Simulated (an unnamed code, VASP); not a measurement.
## Cu3Ni2 (Ni-Cu-Cu-Cu-Ni stack, (111) layers): VASP beside the unnamed code

One calculation is typed for both programs; each brings its own data sets. How far apart do they land? The cell is taken from a series of runs on this material, whose earlier steps may have relaxed, scaled, displaced or heated it; both programs get it as it stands.

Calculated with the unnamed code; plane waves, with VASP 6.6.1 beside it; PBE.

### 1. The structure

The cell holds 5 atoms: 2 Ni and 3 Cu. Cell: a = 2.553 Å, b = 2.553 Å, c = 19.337 Å, α = 90.0°, β = 90.0°, γ = 120.0°. It derives from Cu3Ni2. Vacuum lies along c.

### 2. The unnamed code: single point, PBE

The unnamed code runs on its PAW soft_1 files.

With cell and atoms fixed, the geometry can't cause a difference; cores, projectors, grids and the points listed under the comparison can.

Contents of input.yaml:

```yaml
crystal:
  lattice:
    - [2.55266, 0.0, 0.0]
    - [-1.27633, 2.21066, 0.0]
    - [0.0, 0.0, 19.33694]
  atoms:
    - { symbol: Ni, position: [0.0, 0.0, 0.28442973] }
    - { symbol: Cu, position: [0.33333333, 0.66666667, 0.39221486] }
    - { symbol: Cu, position: [0.66666667, 0.33333333, 0.5] }
    - { symbol: Cu, position: [0.0, 0.0, 0.60778514] }
    - { symbol: Ni, position: [0.33333333, 0.66666667, 0.71557027] }
  periodic: [true, true, false]
kpoints:
  mp_grid: { grid: [9, 9, 1] }
hamiltonian:
  xc: pbe
  pseudopotentials: { kind: paw, paw: { folder: soft_1 } }
scf:
  occupations: { method: gaussian, width: 0.1 }
output:
  forces: true
  stress: true
  eigenvalues: true
```

Started as:

```console
dft run input.yaml --threads 4 --pin off --max-ram 12288MiB --backend cpu --events-out ev --progress --plain --runs-dir out
```

Numbers of over 12 decimals in the logs are rounded to 6 here.

What it wrote:

```text
Warning: crystal.periodic: the lattice vector that does not repeat stood 0.000° off the slab's normal, 19.337 Å along it as the deck builds it. The run solves the slab on a vector along the normal, 40.474 Å long, with every atom where it was (on the deck's vector they left 11.00 Å outside them, and the widest stretch free of ions among them is 2.08 Å). A fractional position that the run reports is one of the run's ce [...]
crystal.periodic: the lattice vector that does not repeat stood 0.000° off the slab's normal, 19.337 Å along it as the deck builds it. The run solves the slab on a vector along the normal, 40.474 Å long, with every atom where it was (on the deck's vector they left 11.00 Å outside them, and the widest stretch free of ions among them is 2.08 Å). A fractional position that the run reports is one of the run's cell, which [...]
Engine: dft, aarch64-unknown-linux-gnu
Pseudopotentials: kind: paw
Pseudopotential: Ni, paw, valence charge 18, recommended cutoff 420 eV (normal), soft_1/Ni.paw
Pseudopotential: Cu, paw, valence charge 19, recommended cutoff 420 eV (normal), soft_1/Cu.paw
Functional definition: PBE
  parameter kappa = 0.804
  parameter beta = 0.066725
  exchange = pbe_x(kappa = kappa, mu = beta*pi^2/3)
  correlation = pbe_c(beta = beta)
Crystal: 5 atoms, lattice volume = 228.397 Å³
Basis set: ecut = 420 eV, 4557 PW (Γ), exchange–correlation on 36×36×576 points (8 copies of the dense FFT grid, shifted against one another)
Bands: 56, of which v1, the nominal top of the filled ones, is band 47 counted from 1 (46 counted from 0)
Symmetry: 12 space group operations
Space group: P-3m1 (ITA 164), of the structure as read, at distance tolerance 6.1e-5 Å
k-points: 12 of 81
Non-local potential: Ni, projectors of the file, l = 0: 3, l = 1: 2, l = 2: 3, l = 3: 1
Non-local potential: Cu, projectors of the file, l = 0: 3, l = 1: 2, l = 2: 3, l = 3: 1
PAW form: soft (Blöchl's): semilocal exchange-correlation on the pseudo side does not see the compensation charge
PAW one-centre angular grid: Ni, 590 points (default); XC on 64 Gauss nodes
PAW one-centre angular grid: Cu, 590 points (default); XC on 64 Gauss nodes
Initial density: superposition of atomic densities (neutral atoms: chi_scale 0, normalization atom)
Initial wavefunctions: pseudopotential atomic-orbital guess
Functional: x = pbe(κ = 0.804, μ = 0.219515), c = pbe(β = 0.066725)
SCF iter   1: F=—  HF=-31566.134415 eV  |F-HF|=—  |Δ(HF+E_count)|=         —  Δρ=2.76e-1  dr2=2.77e2  ethr=3.10e-3  ⟨swp⟩=16.7  Hψ=4699  notcnv=0  defer=11
preconditioner: auto → LDOS  [metal: Δε(μ)=0.064 eV  Ē_g=7.674 eV  σ=0.100 eV  W_gap=0.34  n_scr=30 (ndim 8)  ℏωp=17.9 eV  f_vac=0.703  D(μ)=8.97/eV (n_scr^D=34)  β→1.0]
SCF iter   2: F=—  HF=-31656.589694 eV  |F-HF|=—  |Δ(HF+E_count)|=    9.05e1  Δρ=7.68e-1  dr2=2.97e3  ethr=3.10e-3  ⟨swp⟩=11.2  Hψ=2689  notcnv=0  defer=43  recentre
SCF iter   3: F=—  HF=-31555.905789 eV  |F-HF|=—  |Δ(HF+E_count)|=    1.01e2  Δρ=1.04e-1  dr2=3.44e1  ethr=3.10e-3  ⟨swp⟩=6.6  Hψ=3065  notcnv=0  defer=29
SCF iter   4: F=—  HF=-31555.672348 eV  |F-HF|=—  |Δ(HF+E_count)|=   2.33e-1  Δρ=4.57e-2  dr2=5.27e0  ethr=3.10e-3  ⟨swp⟩=7.4  Hψ=2214  notcnv=0  defer=38
SCF iter   5: F=—  HF=-31554.319902 eV  |F-HF|=—  |Δ(HF+E_count)|=    1.35e0  Δρ=1.08e-2  dr2=1.37e0  ethr=3.10e-3  ⟨swp⟩=4.2  Hψ=1450  notcnv=0  defer=38
SCF iter   6: F=—  HF=-31554.014164 eV  |F-HF|=—  |Δ(HF+E_count)|=   3.06e-1  Δρ=8.27e-3  dr2=8.21e-1  ethr=1.47e-3  ⟨swp⟩=3.8  Hψ=1116  notcnv=0  defer=38
SCF iter   7: F=—  HF=-31553.890430 eV  |F-HF|=—  |Δ(HF+E_count)|=   1.24e-1  Δρ=6.51e-3  dr2=7.50e-1  ethr=8.83e-4  ⟨swp⟩=4.1  Hψ=993  notcnv=0  defer=38
SCF iter   8: F=—  HF=-31553.736343 eV  |F-HF|=—  |Δ(HF+E_count)|=   1.54e-1  Δρ=3.11e-3  dr2=3.23e-1  ethr=8.06e-4  ⟨swp⟩=3.7  Hψ=776  notcnv=0  defer=38
SCF iter   9: F=—  HF=-31553.585782 eV  |F-HF|=—  |Δ(HF+E_count)|=   1.51e-1  Δρ=4.16e-3  dr2=9.21e-2  ethr=3.48e-4  ⟨swp⟩=3.8  Hψ=829  notcnv=0  defer=41
SCF iter  10: F=—  HF=-31553.547477 eV  |F-HF|=—  |Δ(HF+E_count)|=   3.83e-2  Δρ=3.19e-3  dr2=2.82e-2  ethr=9.90e-5  ⟨swp⟩=4.1  Hψ=1250  notcnv=0  defer=38
SCF iter  11: F=—  HF=-31553.544910 eV  |F-HF|=—  |Δ(HF+E_count)|=   2.57e-3  Δρ=1.63e-3  dr2=1.02e-2  ethr=3.03e-5  ⟨swp⟩=2.5  Hψ=985  notcnv=0  defer=38
SCF iter  12: F=—  HF=-31553.544667 eV  |F-HF|=—  |Δ(HF+E_count)|=   2.43e-4  Δρ=9.04e-4  dr2=1.14e-3  ethr=1.10e-5  ⟨swp⟩=2.7  Hψ=1039  notcnv=0  defer=42
SCF iter  13: F=—  HF=-31553.544551 eV  |F-HF|=—  |Δ(HF+E_count)|=   1.17e-4  Δρ=4.06e-4  dr2=2.94e-4  ethr=1.22e-6  ⟨swp⟩=2.8  Hψ=1226  notcnv=0  defer=42
SCF iter  14: F=—  HF=-31553.544511 eV  |F-HF|=—  |Δ(HF+E_count)|=   4.00e-5  Δρ=1.23e-4  dr2=3.80e-5  ethr=3.16e-7  ⟨swp⟩=2.9  Hψ=1058  notcnv=0  defer=42
SCF iter  15: F=—  HF=-31553.544545 eV  |F-HF|=—  |Δ(HF+E_count)|=   3.44e-5  Δρ=9.91e-5  dr2=2.14e-5  ethr=4.09e-8  ⟨swp⟩=2.9  Hψ=1160  notcnv=0  defer=42
SCF iter  16: F=—  HF=-31553.544545 eV  |F-HF|=—  |Δ(HF+E_count)|=   2.89e-7  Δρ=2.55e-5  dr2=2.02e-6  ethr=2.30e-8  ⟨swp⟩=1.8  Hψ=879  notcnv=0  defer=42
SCF iter  17: F=—  HF=-31553.544545 eV  |F-HF|=—  |Δ(HF+E_count)|=   4.83e-7  Δρ=1.91e-5  dr2=7.27e-7  ethr=2.17e-9  ⟨swp⟩=2.9  Hψ=1144  notcnv=0  defer=42
SCF iter  18: F=-31553.544546 eV  HF=-31553.544546 eV  |F-HF|=1.85e-7  |Δ(HF+E_count)|=   3.07e-7  Δρ=7.25e-6  dr2=9.48e-8  ethr=1.08e-10  ⟨swp⟩=19.0  Hψ=4755  notcnv=0
SCF 1 converged in 18 iterations: F = -31553.544546 eV  dr2 = 9.48e-8
  greatest PAW one-centre occupation: 1.001 electrons in one spin orbital (limit 2), on the Ni atom at site 4 (counted from 0), in its partial waves of l = 1
SCF converged after 18 iterations
Free energy (F): -31553.544546 eV
Harris-Foulkes:  -31553.544546 eV  (|F-HF|=1.85e-7)
Internal energy: -31553.501398 eV  (E = F + TS)
E sigma→0 (E₀):  -31553.522972 eV
Entropy (-TS):   -0.043148 eV (-8.630 meV/atom)
Fermi energy:    -5.252058 eV
--- Per-component energies (eV) ---
  E_band       = -3700.229139
  E_kinetic    = 1459.852121
  E_local      = -953357.930942  (includes V_loc(G=0)·N_el)
  E_nonlocal   = 2438.552559
  E_hartree    = 474871.322670
  E_xc         = -428.757230
  E_vxc        = -553.049701  (∫ρ·V_xc dr)
  E_paw        = -8762.827246  (= ΣΔE_a)
  E_vpaw       = -3430.301856  (= ΣTr[D̂ρ^β])
  E_aug_tail   = 0.004650  (compensation charges beyond the density's cutoff)
  E_ewald      = 452226.282020
  E_smearing   = -0.043148  (= −TS)
  E_closure    = 0.000000  (closes the sum)
  Σ components = -31553.544546   (vs F -31553.544546, Δ=0.00e0)
--- Forces (eV/Å), atoms counted from 1 ---
  atom   1  Ni     0.00000000    -0.00000000     0.28329083
  atom   2  Cu     0.00000000     0.00000000    -0.32674936
  atom   3  Cu    -0.00000000     0.00000000     0.00000000
  atom   4  Cu    -0.00000000    -0.00000000     0.32674936
  atom   5  Ni    -0.00000000     0.00000000    -0.28329083
  max |Σ_I F_I| component: 5.55e-17 eV/Å
--- 2D stress c σ (N/m, compression-positive) ---
       -9.128994       0.000000       0.000000
       -0.000000      -9.128994       0.000000
        0.000000       0.000000       0.000000
  P = ½ c Tr σ = -9.1290 N/m
--- Band table (eV; the first three rows and the last of 12) ---
  k-point 0: bands = [... 43 lower, -6.3709, -6.3709, -5.4558, -5.2887, -5.2887, -5.2860, -5.2860, -4.9384, ... 5 higher]
  k-point 1: bands = [... 43 lower, -6.2360, -6.0625, -5.9242, -5.7682, -5.3142, -5.3112, -4.5489, -3.9067, ... 5 higher]
  k-point 2: bands = [... 43 lower, -5.9768, -5.8514, -5.8493, -5.3795, -5.3749, -5.2183, -3.4816, -2.2118, ... 5 higher]
  k-point 11: bands = [... 43 lower, -5.4829, -5.4829, -1.5236, -1.5236, -1.1858, -0.7581, 0.0934, 0.0934, ... 5 higher]
  ° read free of the cell's end (the report's vacuum.weakly_bound_levels)
```

Run time: 5.3 s. Hardware: 4 threads of Arm Neoverse V2, shared host; peak memory 0.69 GiB.

In the SCF lines HF is the Harris–Foulkes energy and dr2 the Hartree energy of the density residual, in eV; the loop may stop once dr2 is under the threshold and the program's other checks hold. Hψ counts applications of the Hamiltonian.

### 3. VASP: single point, PBE

The same cell, functional, mesh and smearing now go to VASP, with its own data sets.

Lines of VASP's logs that name or quote its potential files are left out.

Contents of INCAR:

```
SYSTEM = Cu3Ni2
PREC = Accurate
ENCUT = 520
EDIFF = 1E-06
NELM = 120
ISMEAR = 0
SIGMA = 0.1
LREAL = .FALSE.
ALGO = Normal
GGA = PE
NBANDS = 32
LASPH = .TRUE.
LORBIT = 11
LWAVE = .FALSE.
LCHARG = .FALSE.
ISIF = 2
LDIPOL = .TRUE.
IDIPOL = 3
DIPOL = 0.5 0.5 0.5
LVHAR = .TRUE.
GGA_COMPAT = .FALSE.
NELMDL = -8
KPAR = 2
```

Contents of POSCAR:

```
Cu3Ni2
1.0
    2.5526600000      0.0000000000      0.0000000000
   -1.2763300000      2.2106600000      0.0000000000
    0.0000000000      0.0000000000     19.3369400000
Ni Cu
2 3
Direct
    0.9999999933      0.9999999967      0.2844297300
    0.3333333267      0.6666666633      0.7155702700
    0.3333333267      0.6666666633      0.3922148600
    0.6666666600      0.3333333300      0.5000000000
    0.9999999933      0.9999999967      0.6077851400
```

Contents of KPOINTS:

```
Automatic mesh
0
Gamma
9 9 1
0 0 0
```

The projector-augmented-wave data sets are Ni and Cu (PBE family, release 64).

Started as:

```console
mpirun -np 2 vasp_std
```

What it wrote:

```text
[banner, memory and clock lines left out]
running    2 mpi-ranks, on    1 nodes
 distrk:  each k-point on    1 cores,    2 groups
 distr:  one band on    1 cores,    1 groups

 POSCAR found type information on POSCAR NiCu
 POSCAR found :  2 types and       5 ions
 LDA part: xc-table for (Slater+PW92), standard interpolation
 POSCAR, INCAR and KPOINTS ok, starting setup
 FFT: planning ... GRIDC
 FFT: planning ... GRID_SOFT
 FFT: planning ... GRID
 WAVECAR not read
 entering main loop
       N       E                     dE             d eps       ncg     rms          rms(c)
DAV:   1     0.416859973466E+03    0.41686E+03   -0.24303E+04   768   0.225E+03
DAV:   2     0.126901342031E+02   -0.40417E+03   -0.39320E+03   768   0.412E+02
DAV:   3    -0.237769299654E+02   -0.36467E+02   -0.34145E+02   856   0.173E+02
DAV:   4    -0.250238854782E+02   -0.12470E+01   -0.12292E+01   872   0.354E+01
DAV:   5    -0.250665090175E+02   -0.42624E-01   -0.42616E-01  1104   0.581E+00
DAV:   6    -0.250683400497E+02   -0.18310E-02   -0.18310E-02  1208   0.990E-01
DAV:   7    -0.250683604333E+02   -0.20384E-04   -0.20383E-04  1144   0.120E-01
DAV:   8    -0.250683613465E+02   -0.91321E-06   -0.91348E-06  1024   0.231E-02    0.176E+01
DAV:   9    -0.228244435410E+02    0.22439E+01   -0.54789E+01  1000   0.190E+02    0.986E+00
DAV:  10    -0.223894602809E+02    0.43498E+00   -0.18253E+01  1040   0.109E+02    0.140E+01
DAV:  11    -0.207270055997E+02    0.16625E+01   -0.35830E+00  1256   0.821E+01    0.209E+00
DAV:  12    -0.207849445561E+02   -0.57939E-01   -0.17769E+00  1176   0.262E+01    0.199E+00
DAV:  13    -0.207085466057E+02    0.76398E-01   -0.27468E-01  1104   0.186E+01    0.106E+00
DAV:  14    -0.207021412356E+02    0.64054E-02   -0.65557E-02  1144   0.646E+00    0.477E-01
[...]
DAV:  18    -0.206972858734E+02    0.28493E-03   -0.70418E-04  1200   0.420E-01    0.325E-02
DAV:  19    -0.206971612761E+02    0.12460E-03   -0.11572E-04  1080   0.139E-01    0.225E-02
DAV:  20    -0.206971705931E+02   -0.93170E-05   -0.14552E-04   896   0.190E-01    0.223E-02
DAV:  21    -0.206972707366E+02   -0.10014E-03   -0.28777E-05   968   0.843E-02    0.764E-03
DAV:  22    -0.206973538441E+02   -0.83108E-04   -0.11494E-05   880   0.864E-02    0.408E-03
DAV:  23    -0.206973824389E+02   -0.28595E-04   -0.44742E-06   664   0.470E-02    0.211E-03
DAV:  24    -0.206973870855E+02   -0.46466E-05   -0.97540E-07   584   0.169E-02    0.154E-03
DAV:  25    -0.206973879430E+02   -0.85749E-06   -0.42753E-07   536   0.918E-03
   1 F= -.20697388E+02 E0= -.20676076E+02  d E =-.426234E-01
```

From OUTCAR (step 3):

```text
ion  position               nearest neighbor table
   1  1.000  1.000  0.284-   3 2.55   3 2.55   3 2.55
   2  0.333  0.667  0.716-   5 2.55   5 2.55   5 2.55
   3  0.333  0.667  0.392-   1 2.55   4 2.55   1 2.55   1 2.55   4 2.55   4 2.55
   4  0.667  0.333  0.500-   5 2.55   3 2.55   3 2.55   5 2.55   5 2.55   3 2.55
   5  1.000  1.000  0.608-   2 2.55   4 2.55   2 2.55   2 2.55   4 2.55   4 2.55

  LATTYP: Found a hexagonal cell.
 ALAT       =     2.5526600000
 C/A-ratio  =     7.5752117399

 Subroutine GETGRP returns: Found 12 space group operations
 (whereof  6 operations were pure point group operations)

The static configuration has the point symmetry C_3v.
 The point group associated with its full space group is D_3d.

 Found     12 irreducible k-points:

   k-points           NKPTS =     12   k-points in BZ     NKDIM =     12   number of bands    NBANDS=     32

   dimension x,y,z NGX =    20 NGY =   20 NGZ =  144
   dimension x,y,z NGXF=    40 NGYF=   40 NGZF=  288

   ENCUT  =  520.0 eV  38.22 Ry    6.18 a.u.   4.75  4.75 35.95*2*pi/ulx,y,z

   NELECT =      53.0000    total number of electrons

 k-points in reciprocal lattice and weights: Automatic mesh
   0.00000000  0.00000000  0.00000000       0.012
   0.11111111  0.00000000  0.00000000       0.074
   0.22222222  0.00000000  0.00000000       0.074
   0.33333333  0.00000000  0.00000000       0.074
   0.44444444  0.00000000  0.00000000       0.074
   0.11111111  0.11111111  0.00000000       0.074
   0.22222222  0.11111111  0.00000000       0.148
   0.33333333  0.11111111  0.00000000       0.148
   0.44444444  0.11111111  0.00000000       0.074
   0.22222222  0.22222222  0.00000000       0.074
   0.33333333  0.22222222  0.00000000       0.148
   0.33333333  0.33333333  0.00000000       0.025

 dipolmoment           0.000000      0.000000      0.000008 electrons x Angstroem

 average (electrostatic) potential at core
       1 -88.8730       2 -88.8728       3 -69.2240       4 -69.3836       5 -69.2238

 E-fermi :   1.7643

 k-point     1 :       0.0000    0.0000    0.0000
  band No.  band energies     occupation
    ...
     26       1.5882      1.98720
     27       1.7280      1.39230
     28       1.7280      1.39203
     29       1.7305      1.36739
     30       1.7305      1.36712
     31       2.1213      0.00000
     32       6.3645      0.00000

 k-point     2 :       0.1111    0.0000    0.0000
  band No.  band energies     occupation
    ...
     25       0.9576      2.00000
     26       1.1058      2.00000
     27       1.2566      2.00000
     28       1.7024      1.61805
     29       1.7052      1.59611
     30       2.4808      0.00000
     31       3.1368      0.00000
     32       6.6826      0.00000

 k-point     3 :       0.2222    0.0000    0.0000
  band No.  band energies     occupation
    ...
     25       1.1652      2.00000
     26       1.1672      2.00000
     27       1.6372      1.92773
     28       1.6414      1.91768
     29       1.7998      0.61510
     30       3.5540      0.00000
     31       4.8307      0.00000
     32       7.6264      0.00000

  Total       -3.0108684     -3.0108455     -0.8660873      0.0000000      0.0000000      0.0000000
  in kB      -44.2078788    -44.2075426    -12.7165577      0.0000000      0.0000000      0.0000000
  external PRESSURE =     -33.7106597 kB  Pullay stress =       0.0000000 kB

  energy-cutoff  :      520.00
  volume of cell :      109.12
      direct lattice vectors                 reciprocal lattice vectors
     2.552660000  0.000000000  0.000000000     0.391748216  0.226176798  0.000000000
    -1.276330000  2.210660000  0.000000000     0.000000000  0.452353596  0.000000000
     0.000000000  0.000000000 19.336940000     0.000000000  0.000000000  0.051714491

 POSITION                                       TOTAL-FORCE (eV/Angst)
 -----------------------------------------------------------------------------------
      1.27633      2.21066      5.50000        -0.000000      0.000000      0.272783
     -0.00000      1.47377     13.83694         0.000000     -0.000000     -0.272783
     -0.00000      1.47377      7.58424        -0.000000      0.000000     -0.343598
      1.27633      0.73689      9.66847         0.000000      0.000000     -0.000000
      1.27633      2.21066     11.75270         0.000000      0.000000      0.343598
 -----------------------------------------------------------------------------------
    total drift:                                0.000004      0.000003      0.001273

  FREE ENERGIE OF THE ION-ELECTRON SYSTEM (eV)
  ---------------------------------------------------
  free  energy   TOTEN  =       -20.6973879430 eV

  energy  without entropy=      -20.6547645684  energy(sigma->0) =      -20.67607626

 vacuum level on the upper side and lower side of the slab         7.005         7.005

 total charge
# of ion       s       p       d       tot
------------------------------------------
    1        0.456   0.318   8.323   9.096
    2        0.456   0.318   8.323   9.096
    3        0.439   0.382   9.175   9.996
    4        0.451   0.381   9.173  10.006
    5        0.439   0.382   9.175   9.996
--------------------------------------------------
tot          2.241   1.779  44.170  48.190

[... 3 further parts left out ...]
```

This run has no spin polarisation, so a moment on Ni, if there is one, isn't seen. Its electron count is odd, so without a moment it is a metal by construction.

### 4. Comparison

Known differences besides the potentials themselves: the unnamed code cuts the interaction across the vacuum, VASP repeats the sheet with a dipole correction (LDIPOL); the data sets hold 93 valence electrons in the unnamed code (on its PAW soft_1 files) and 53 in VASP; the cutoff is 420 eV in the unnamed code and 520 eV in VASP. Total energies have different zeros and are not compared.

Forces (eV/Å; atoms numbered as in POSCAR):

```csv
atom,"unnamed code x, y, z","VASP x, y, z"
Ni1,"0.000, 0.000, 0.283","0.000, 0.000, 0.273"
Ni2,"0.000, 0.000, -0.283","0.000, 0.000, -0.273"
Cu3,"0.000, 0.000, -0.327","0.000, 0.000, -0.344"
Cu4,"0.000, 0.000, 0.000","0.000, 0.000, 0.000"
Cu5,"0.000, 0.000, 0.327","0.000, 0.000, 0.344"
```

The forces differ by 7.2 meV/Å r.m.s., which is 4.5 % of the r.m.s. force of 0.160 eV/Å (both taken over all components). Where the cell holds vacuum, a pressure given here is an average over it and none of the material.

### 5. What came out

| Item | Value |
| --- | --- |
| r.m.s. force difference (single point, PBE) | 7.2 meV/Å |

**Reading.** The r.m.s. force difference is 7.2 meV/Å (single point, PBE), within the 12 meV/Å picked in this series as the mark of a large difference. The data sets hold unlike numbers of valence electrons (93 in the unnamed code and 53 in VASP), so part of the differences may come from the potentials. How closely two codes agree says nothing of how well the functional describes the real material.

[Lines on the potential files, build, host, timing and source positions are cut from VASP's logs without a mark.]

[Logs are printed without paths, hosts, clocks, repeated set-up lines and the standing remarks that a program may print on its own settings, such as how far it seeks lower states.]

[Hosts, paths, dates, database ids (printed as entryN), source tags and the programs' standing remarks are cut or masked in the printed files.]
